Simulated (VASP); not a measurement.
# SiMo3 (Pm-3n) in VASP: single point with PBE

Aim: the single point of SiMo3 with PBE.

All numbers are computed with VASP 6.6.1; they aren't measurements. Logs are shortened: lines on timing, memory, paths and dates and some standing lists are left out, and cuts for length are marked.

## 1. Starting point

The structure is cubic, space group Pm-3n (No. 223). The conventional cell has a = 4.909 Å, b = 4.909 Å, c = 4.909 Å, α = 90.00°, β = 90.00°, γ = 90.00°. Si (site symmetry m-3) has 12 Mo at 2.74 Å as nearest neighbours. Around Mo (site symmetry -4m2) lie 2 Mo at 2.45 Å and 4 Si at 2.74 Å.

The cell was built by a generator and needn't be a form met in nature.

## 2. Single point, PBE

Contents of INCAR:

```
PREC = Normal
ENCUT = 520
EDIFF = 1E-5
ISMEAR = 0
SIGMA = 0.15
LREAL = Auto
LASPH = T
NELM = 80
ALGO = Fast
ISIF = 2
LWAVE = F
LCHARG = F
GGA = PE
```

Contents of KPOINTS:

```
regular mesh
0
Gamma
  5 5 5
```

Contents of POSCAR:

```
SiMo3
1.0
    4.9093800000      0.0000000000      0.0000000000
    0.0000000000      4.9093800000      0.0000000000
    0.0000000000      0.0000000000      4.9093800000
Si Mo
2 6
Direct
    0.0000000000      0.0000000000      0.0000000000
    0.5000000000      0.5000000000      0.5000000000
    0.2500000000      0.5000000000      0.0000000000
    0.7500000000      0.5000000000      0.0000000000
    0.0000000000      0.2500000000      0.5000000000
    0.0000000000      0.7500000000      0.5000000000
    0.5000000000      0.0000000000      0.2500000000
    0.5000000000      0.0000000000      0.7500000000
```

Potentials or basis: VASP PAW PBE potentials, release 64 (Si, Mo_sv).

On the command line:

```
$ cat potpaw_PBE.64/Si/POTCAR potpaw_PBE.64/Mo_sv/POTCAR > POTCAR
$ mpirun -np 1 vasp_std > vasp.out
```

OUTCAR:

```text
PREC = Normal
   ENCUT = 520
   EDIFF = 1E-5
   ISMEAR = 0
   LREAL = Auto
   LASPH = T
   NELM = 80
   ISIF = 2
   GGA = PE

 ion  position               nearest neighbor table
   1  0.000  0.000  0.000-   3 2.74   4 2.74   5 2.74   6 2.74   7 2.74   8 2.74   5 2.74   6 2.74
                             3 2.74   4 2.74   7 2.74   8 2.74
   2  0.500  0.500  0.500-   3 2.74   4 2.74   5 2.74   6 2.74   7 2.74   8 2.74   3 2.74   4 2.74
                             7 2.74   8 2.74   5 2.74   6 2.74
   3  0.250  0.500  0.000-   4 2.45   4 2.45   1 2.74   2 2.74   1 2.74   2 2.74   8 3.01   5 3.01
                             5 3.01   6 3.01   6 3.01   7 3.01   8 3.01   7 3.01
   4  0.750  0.500  0.000-   3 2.45   3 2.45   1 2.74   2 2.74   1 2.74   2 2.74   8 3.01   5 3.01
                             5 3.01   6 3.01   6 3.01   7 3.01   8 3.01   7 3.01
   5  0.000  0.250  0.500-   6 2.45   6 2.45   1 2.74   1 2.74   2 2.74   2 2.74   8 3.01   4 3.01
                             3 3.01   4 3.01   3 3.01   7 3.01   7 3.01   8 3.01
   6  0.000  0.750  0.500-   5 2.45   5 2.45   1 2.74   1 2.74   2 2.74   2 2.74   8 3.01   4 3.01
                             3 3.01   4 3.01   3 3.01   7 3.01   7 3.01   8 3.01
   7  0.500  0.000  0.250-   8 2.45   8 2.45   1 2.74   2 2.74   2 2.74   1 2.74   3 3.01   4 3.01
                             5 3.01   3 3.01   4 3.01   6 3.01   5 3.01   6 3.01
   8  0.500  0.000  0.750-   7 2.45   7 2.45   1 2.74   2 2.74   2 2.74   1 2.74   3 3.01   4 3.01
                             5 3.01   3 3.01   4 3.01   6 3.01   5 3.01   6 3.01

  LATTYP: Found a simple cubic cell.
 ALAT       =     4.9093800000

  Lattice vectors:

 A1 = (   4.9093800000,   0.0000000000,   0.0000000000)
 A2 = (   0.0000000000,   4.9093800000,   0.0000000000)
 A3 = (   0.0000000000,   0.0000000000,   4.9093800000)

Analysis of symmetry for initial positions (statically):
=====================================================================
 Subroutine PRICEL returns:
 Original cell was already a primitive cell.

 Routine SETGRP: Setting up the symmetry group for a
 simple cubic supercell.

 Subroutine GETGRP returns: Found 48 space group operations
 (whereof 24 operations were pure point group operations)
 out of a pool of 48 trial point group operations.

The static configuration has the point symmetry T_h .
 The point group associated with its full space group is O_h .

Analysis of symmetry for dynamics (positions and initial velocities):
=====================================================================
 Subroutine PRICEL returns:
 Original cell was already a primitive cell.

 Routine SETGRP: Setting up the symmetry group for a
 simple cubic supercell.

 Subroutine GETGRP returns: Found 48 space group operations
 (whereof 24 operations were pure point group operations)
 out of a pool of 48 trial point group operations.

The dynamic configuration has the point symmetry T_h .
 The point group associated with its full space group is O_h .

 Subroutine INISYM returns: Found 48 space group operations
 (whereof 24 operations are pure point group operations),
 and found     1 'primitive' translations

----------------------------------------------------------------------------------------

                                     Primitive cell

  volume of cell :     118.3259

  direct lattice vectors                    reciprocal lattice vectors
     4.909380000  0.000000000  0.000000000     0.203691709  0.000000000  0.000000000
     0.000000000  4.909380000  0.000000000     0.000000000  0.203691709  0.000000000
     0.000000000  0.000000000  4.909380000     0.000000000  0.000000000  0.203691709

  length of vectors
     4.909380000  4.909380000  4.909380000     0.203691709  0.203691709  0.203691709

  position of ions in fractional coordinates (direct lattice)
     0.000000000  0.000000000  0.000000000
     0.500000000  0.500000000  0.500000000
     0.250000000  0.500000000  0.000000000
     0.750000000  0.500000000  0.000000000
     0.000000000  0.250000000  0.500000000
     0.000000000  0.750000000  0.500000000
     0.500000000  0.000000000  0.250000000
     0.500000000  0.000000000  0.750000000

  ion indices of the primitive-cell ions
   primitive index   ion index
                 1           1
                 2           2
                 3           3
                 4           4
                 5           5
                 6           6
                 7           7
                 8           8

----------------------------------------------------------------------------------------

 KPOINTS: regular mesh

Automatic generation of k-mesh.
 Grid dimensions read from file:
 generate k-points for:    5    5    5

 Generating k-lattice:

  Cartesian coordinates                     Fractional coordinates (reciprocal lattice)
     0.040738342  0.000000000  0.000000000     0.200000000  0.000000000  0.000000000
     0.000000000  0.040738342  0.000000000     0.000000000  0.200000000  0.000000000
     0.000000000  0.000000000  0.040738342     0.000000000  0.000000000  0.200000000

  Length of vectors
     0.040738342  0.040738342  0.040738342

  Shift w.r.t. Gamma in fractional coordinates (k-lattice)
     0.000000000  0.000000000  0.000000000

 Subroutine IBZKPT returns following result:
 ===========================================

 Found     10 irreducible k-points:

 Following reciprocal coordinates:
            Coordinates               Weight
  0.000000  0.000000  0.000000      1.000000
  0.200000  0.000000  0.000000      6.000000
  0.400000  0.000000  0.000000      6.000000
  0.200000  0.200000  0.000000     12.000000
  0.400000  0.200000  0.000000     24.000000
  0.400000  0.400000  0.000000     12.000000
  0.200000  0.200000  0.200000      8.000000
  0.400000  0.200000  0.200000     24.000000
  0.400000  0.400000  0.200000     24.000000
  0.400000  0.400000  0.400000      8.000000
   k-points           NKPTS =     10   k-points in BZ     NKDIM =     10   number of bands    NBANDS=     55
   number of dos      NEDOS =    301   number of ions     NIONS =      8
   total plane-waves  NPLWV =  21952
   dimension x,y,z NGX =    28 NGY =   28 NGZ =   28
   dimension x,y,z NGXF=    56 NGYF=   56 NGZF=   56
   ions per type =               2   6
   NGX,Y,Z   is equivalent  to a cutoff of   9.48,  9.48,  9.48 a.u.
   NGXF,Y,Z  is equivalent  to a cutoff of  18.96, 18.96, 18.96 a.u.
 SYSTEM =  unknown system
   PREC   = normal    normal or accurate (medium, high low for compatibility)
   ISTART =      0    job   : 0-new  1-cont  2-samecut
   ICHARG =      2    charge: 1-file 2-atom 10-const
   ISPIN  =      1    spin polarized calculation?
   LNONCOLLINEAR =      F non collinear calculations
   LSORBIT =      F    spin-orbit coupling
   LASPH  =      T    aspherical Exc in radial PAW
   ENCUT  =  520.0 eV  38.22 Ry    6.18 a.u.   9.13  9.13  9.13*2*pi/ulx,y,z
   NELM   =     80;   NELMIN=  2; NELMDL= -5     # of ELM steps
   EDIFF  = 0.1E-04   stopping-criterion for ELM
   LREAL  =      T    real-space projection
   EDIFFG = 0.1E-03   stopping-criterion for IOM
   NSW    =      0    number of steps for IOM
   IBRION =     -1    ionic relax: 0-MD 1-quasi-New 2-CG
   NFREE  =      0    steps in history (QN), initial steepest desc. (CG)
   ISIF   =      2    stress and relaxation
   ISYM   =      2    0-nonsym 1-usesym 2-fastsym
   POTIM  = 0.5000    time-step for ionic-motion
   TEBEG  =    0.0;   TEEND  =   0.0 temperature during run
   PSTRESS=    0.0 pullay stress
   NELECT =      92.0000    total number of electrons
   NUPDOWN=      -1.0000    fix difference up-down
   EMIN   =  10.00;   EMAX   =-10.00  energy-range for DOS
   EFERMI =   0.00;   METHOD = LEGACY
   ISMEAR =     0;   SIGMA  =   0.15  broadening in eV -4-tet -1-fermi 0-gaus
   EFERMI_NEDOS =   21; number of points for ismear=-14 and -15
   IALGO  =     68    algorithm
   IMIX   =      4    mixing-type and parameters
     AMIX     =   0.40;   BMIX     =  1.00
     AMIX_MAG =   1.60;   BMIX_MAG =  1.00
  volume/ion in A,a.u.               =      14.79        99.81
  Fermi-wavevector in a.u.,A,eV,Ry     =   1.505373  2.844742 30.832814  2.266148
  Thomas-Fermi vector in A             =   2.616230
   LORBIT       =      0    0 simple, 1 ext, 2 COOP (PROOUT), +10 PAW based schemes
   GGA     = PE    functional components
   LHFCALC =     F    Hartree Fock is set to
   AEXX    =    0.0000 exact exchange contribution
   IVDW    =     0    specifies the selected vdW correction
   LEPSILON=     F    determine dielectric tensor
   LRPA    =     F    only Hartree local field effects (RPA)
 non-spin polarized calculation
 RMM-DIIS sequential band-by-band and
 Gauss-broadening in eV      SIGMA  =   0.15
  energy-cutoff  :      520.00
  volume of cell :      118.33
 maximum number of plane-waves:      3199
   NGX = 19   NGY = 19   NGZ = 19

 number of electron      92.0000130 magnetization

 Free energy of the ion-electron system (eV)
  ---------------------------------------------------
  ext. energy  EPLUGINS =         0.00000000
  ---------------------------------------------------
  free energy    TOTEN  =       -79.08658704 eV

  energy without entropy =      -79.05204151  energy(sigma->0) =      -79.06931427

 E-fermi :  12.5880     XC(G=0): -13.0461

 val. band max:       12.4929048936   @ k =   0.2000   0.2000   0.2000
 cond. band min:      12.6682680536   @ k =   0.4000   0.4000   0.2000
 fundamental gap:      0.1753631599
 Fermi energy:        12.5880192594

 k-point     1 :       0.0000    0.0000    0.0000
  band No.  band energies     occupation
      1     -48.7086      2.00000
      2     -48.5992      2.00000
      3     -48.5992      2.00000
      4     -48.2821      2.00000
      5     -48.2821      2.00000
      6     -48.2821      2.00000
[... 47 lines left out ...]
     54      15.2633      0.00000
     55      15.2642      0.00000

 k-point     2 :       0.2000    0.0000    0.0000
  band No.  band energies     occupation
      1     -48.6923      2.00000
      2     -48.6071      2.00000
      3     -48.5760      2.00000
      4     -48.3162      2.00000
      5     -48.2821      2.00000
      6     -48.2821      2.00000
[... 47 lines left out ...]
     54      15.1608      0.00000
     55      15.3054      0.00000

 k-point     3 :       0.4000    0.0000    0.0000
  band No.  band energies     occupation
      1     -48.6594      2.00000
      2     -48.6288      2.00000
      3     -48.5042      2.00000
      4     -48.4031      2.00000
      5     -48.2821      2.00000
      6     -48.2821      2.00000
[... 47 lines left out ...]
     54      15.0518      0.00000
     55      15.1754      0.00000

 k-point     4 :       0.2000    0.2000    0.0000
  band No.  band energies     occupation
      1     -48.6758      2.00000
      2     -48.5973      2.00000
      3     -48.5704      2.00000
      4     -48.3196      2.00000
      5     -48.3130      2.00000
      6     -48.2821      2.00000
[... 47 lines left out ...]
     54      14.9037      0.00000
     55      15.7411      0.00000

 k-point     5 :       0.4000    0.2000    0.0000
  band No.  band energies     occupation
      1     -48.6473      2.00000
      2     -48.6069      2.00000
      3     -48.5055      2.00000
      4     -48.4042      2.00000
      5     -48.3160      2.00000
      6     -48.2820      2.00000
[... 47 lines left out ...]
     54      14.7276      0.00000
     55      15.1492      0.00000

 k-point     6 :       0.4000    0.4000    0.0000
  band No.  band energies     occupation
      1     -48.6378      2.00000
      2     -48.5420      2.00000
      3     -48.4955      2.00000
      4     -48.4172      2.00000
      5     -48.3913      2.00000
      6     -48.2820      2.00000
[... 47 lines left out ...]
     54      14.7527      0.00000
     55      15.1536      0.00000

 k-point     7 :       0.2000    0.2000    0.2000
  band No.  band energies     occupation
      1     -48.6567      2.00000
      2     -48.5772      2.00000
      3     -48.5772      2.00000
      4     -48.3190      2.00000
      5     -48.3190      2.00000
      6     -48.3112      2.00000
[... 47 lines left out ...]
     54      14.8291      0.00000
     55      14.8387      0.00000

 k-point     8 :       0.4000    0.2000    0.2000
  band No.  band energies     occupation
      1     -48.6233      2.00000
      2     -48.5960      2.00000
      3     -48.5074      2.00000
      4     -48.4050      2.00000
      5     -48.3175      2.00000
      6     -48.3153      2.00000
[... 47 lines left out ...]
     54      14.5518      0.00000
     55      14.8561      0.00000

 k-point     9 :       0.4000    0.4000    0.2000
  band No.  band energies     occupation
      1     -48.6057      2.00000
      2     -48.5361      2.00000
      3     -48.4992      2.00000
      4     -48.4156      2.00000
      5     -48.3950      2.00000
      6     -48.3168      2.00000
[... 47 lines left out ...]
     54      14.4233      0.00000
     55      14.7380      0.00000

 k-point    10 :       0.4000    0.4000    0.4000
  band No.  band energies     occupation
      1     -48.5317      2.00000
      2     -48.5101      2.00000
      3     -48.5101      2.00000
      4     -48.4105      2.00000
      5     -48.4105      2.00000
      6     -48.3994      2.00000
[... 47 lines left out ...]
     54      14.3830      0.00000
     55      14.4710      0.00000

------------------------ aborting loop because EDIFF is reached ----------------------------------------

  FORCE on cell =-STRESS in cart. coord.  units (eV):
  Direction    XX          YY          ZZ          XY          YZ          ZX
  --------------------------------------------------------------------------------------
  -------------------------------------------------------------------------------------
  Total       -0.4750408     -0.4750408     -0.4750408     -0.0000000     -0.0000000      0.0000000
  in kB       -6.4322292     -6.4322292     -6.4322292     -0.0000000     -0.0000000      0.0000000
  external PRESSURE =      -6.4322292 kB  Pullay stress =       0.0000000 kB

 VOLUME and BASIS-vectors are now :
 -----------------------------------------------------------------------------
  energy-cutoff  :      520.00
  volume of cell :      118.33
      direct lattice vectors                 reciprocal lattice vectors
     4.909380000  0.000000000  0.000000000     0.203691709  0.000000000  0.000000000
     0.000000000  4.909380000  0.000000000     0.000000000  0.203691709  0.000000000
     0.000000000  0.000000000  4.909380000     0.000000000  0.000000000  0.203691709

 POSITION                                       TOTAL-FORCE (eV/Angst)
 -----------------------------------------------------------------------------------
      0.00000      0.00000      0.00000        -0.000000      0.000000      0.000000
      2.45469      2.45469      2.45469        -0.000000      0.000000      0.000000
      1.22734      2.45469      0.00000        -0.000000      0.000000     -0.000000
      3.68203      2.45469      0.00000         0.000000     -0.000000      0.000000
      0.00000      1.22734      2.45469        -0.000000     -0.000000      0.000000
      0.00000      3.68203      2.45469         0.000000      0.000000     -0.000000
      2.45469      0.00000      1.22734        -0.000000     -0.000000      0.000000
      2.45469      0.00000      3.68203         0.000000     -0.000000     -0.000000
 -----------------------------------------------------------------------------------
    total drift:                                0.000000     -0.000000      0.000000

  FREE ENERGIE OF THE ION-ELECTRON SYSTEM (eV)
  ---------------------------------------------------
  free  energy   TOTEN  =       -79.0865870362 eV

  energy  without entropy=      -79.0520415084  energy(sigma->0) =      -79.06931427
```

Wall time 51 s (1 thread of AMD EPYC 7R13 (Zen 3), shared host); peak memory 0.15 GiB.

What came out:

| Property | Result |
| --- | --- |
| Free energy | -79.0866 eV |
| Pressure | -0.6 GPa |
| Band gap on the k mesh | none (metal or under the smearing width) |

The «fundamental gap» in VASP's log is the distance between the sampled levels on either side of the Fermi energy, which even a metal has on a finite mesh.

Follow-up:

There is a warning in the output of the VASP run above:

```
You have a (more or less) 'small supercell' and for smaller cells
it is recommended to use the reciprocal-space projection scheme!
The real-space optimization is not efficient for small cells and it
is also less accurate ...
Therefore, set LREAL=.FALSE. in the INCAR file.
```

LREAL = Auto evaluates the projectors on a real-space grid. That approximation is meant to save time in large cells, and LREAL = .FALSE. avoids its error.

So the calculation was run again with this line in the INCAR, and nothing else changed:

```
LREAL = .FALSE.
```

The warning no longer appears.

|  | first run | second run |
| --- | --- | --- |
| energy per atom, σ → 0 (eV) | -9.8837 | -9.8833 |
| pressure (GPa) | -0.64 | -0.59 |

Here the changes are small in absolute terms, which could only be known by checking.

Both runs used VASP 6.6.1, the later one in a build with local bug fixes. The second took 34 s on one core of an Intel Xeon Platinum 8375C, on a shared host.
